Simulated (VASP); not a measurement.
Crystal: Al5Cu.

```
Al Cu
1.0
     2.79100    0.00000    0.00000
    -1.39550    2.41708    0.00000
     0.00000    0.00000   13.47124
Al Cu
5 1
Direct
  0.33333 0.66667 0.33333
  0.33333 0.66667 0.66667
  0.66667 0.33333 0.16667
  0.66667 0.33333 0.50000
  0.66667 0.33333 0.83333
  0.33333 0.66667 0.00000
```

```yaml
Program: VASP 6.6.1
Task: relaxation of cell and atoms
Functional: PBE
Potentials_or_basis: VASP PAW PBE potentials, release 64 (Al, Cu)
Cutoff: 600 eV
k_mesh: 6 × 6 × 2
Occupations: gaussian, width 0.1 eV
Spin: no spin polarisation
```

At the start: pressure 3.8 GPa; volume 15.15 Å³/atom.

**Question.** Where does the relaxation end?

**Answer.** Over 9 steps the energy falls by 40.3 meV/atom and the volume is 15.83 Å³/atom (+4.5 %); space group P-6m2 (No. 187, to 0.1 Å) before and after.

The path:
| step | energy change (eV) | largest force (eV/Å) | pressure (GPa) | volume (Å³) |
| --- | --- | --- | --- | --- |
| 1 | 0.0000 | 0.8191 | 3.81 | 90.88 |
| 2 | -0.1095 | 0.5950 | -0.68 | 95.70 |
| 3 | -0.1124 | 0.5579 | -1.42 | 96.63 |
| 4 | -0.1607 | 0.4181 | -0.94 | 95.97 |
| 5 | -0.2207 | 0.2661 | 0.83 | 94.13 |
| 6 | -0.2336 | 0.1769 | -0.20 | 95.39 |
| 7 | -0.2336 | 0.1792 | -0.16 | 95.32 |
| 8 | -0.2401 | 0.0854 | -0.10 | 95.16 |
| 9 | -0.2421 | 0.0039 | -0.03 | 94.99 |

Final structure:
```yaml
crystal:
  lattice:
    - [2.83674, 0.00000, 0.00000]
    - [-1.41837, 2.45668, 0.00000]
    - [0.00000, 0.00000, 13.63082]
  atoms:
    - { symbol: Al, position: [0.33333, 0.66667, 0.32402] }
    - { symbol: Al, position: [0.33333, 0.66667, 0.67598] }
    - { symbol: Al, position: [0.66667, 0.33333, 0.15144] }
    - { symbol: Al, position: [0.66667, 0.33333, 0.50000] }
    - { symbol: Al, position: [0.66667, 0.33333, 0.84856] }
    - { symbol: Cu, position: [0.33333, 0.66667, 0.00000] }
```

Caveat: the k points lie up to 0.43 Å⁻¹ apart in the final cell; the highest band isn't always empty, so the run may have too few bands.

The PBE cell relaxation behind this (6 atoms in its input) took 5.1 min of wall time on one MPI rank of Intel Xeon Platinum 8259CL (Skylake/Cascade Lake). The command was `mpirun -np 1 vasp_std > vasp.out`. The host was shared, so the time is rough.

A second look at the settings:

There is a warning in the output of the VASP run above:

```
Your highest band is occupied at some k-points! Unless you are
performing a calculation for an insulator or semiconductor, without
unoccupied bands, you have included TOO FEW BANDS!! Please increase
the parameter NBANDS in file INCAR to ensure that the highest band
is unoccupied at all k-points. It is always recommended to include
a few unoccupied bands to accelerate the convergence of
molecular-dynamics runs (even for insulators or semiconductors),
since the presence of unoccupied bands improves wavefunction
prediction and helps to suppress 'band-crossings'.
```

With 17 bands the highest one wasn't always empty. A run without an empty band can't tell whether further states should be occupied, and if they should, its results are off.

So the calculation was run again with this line in the INCAR, all else as before:

```
NBANDS = 24
```

The warning no longer appears.

|  | first run | second run |
| --- | --- | --- |
| relaxed volume per atom (Å³) | 15.83 | 15.85 |
| relaxed length of the first cell vector (Å) | 2.837 | 2.836 |
| relaxed length of the third cell vector (Å) | 13.631 | 13.651 |

Here the values hardly move, which could only be known by checking.

Both runs used VASP 6.6.1, the later one in a build with local bug fixes. The second took 261 s on one core of an Intel Xeon Platinum 8375C, on a shared host.
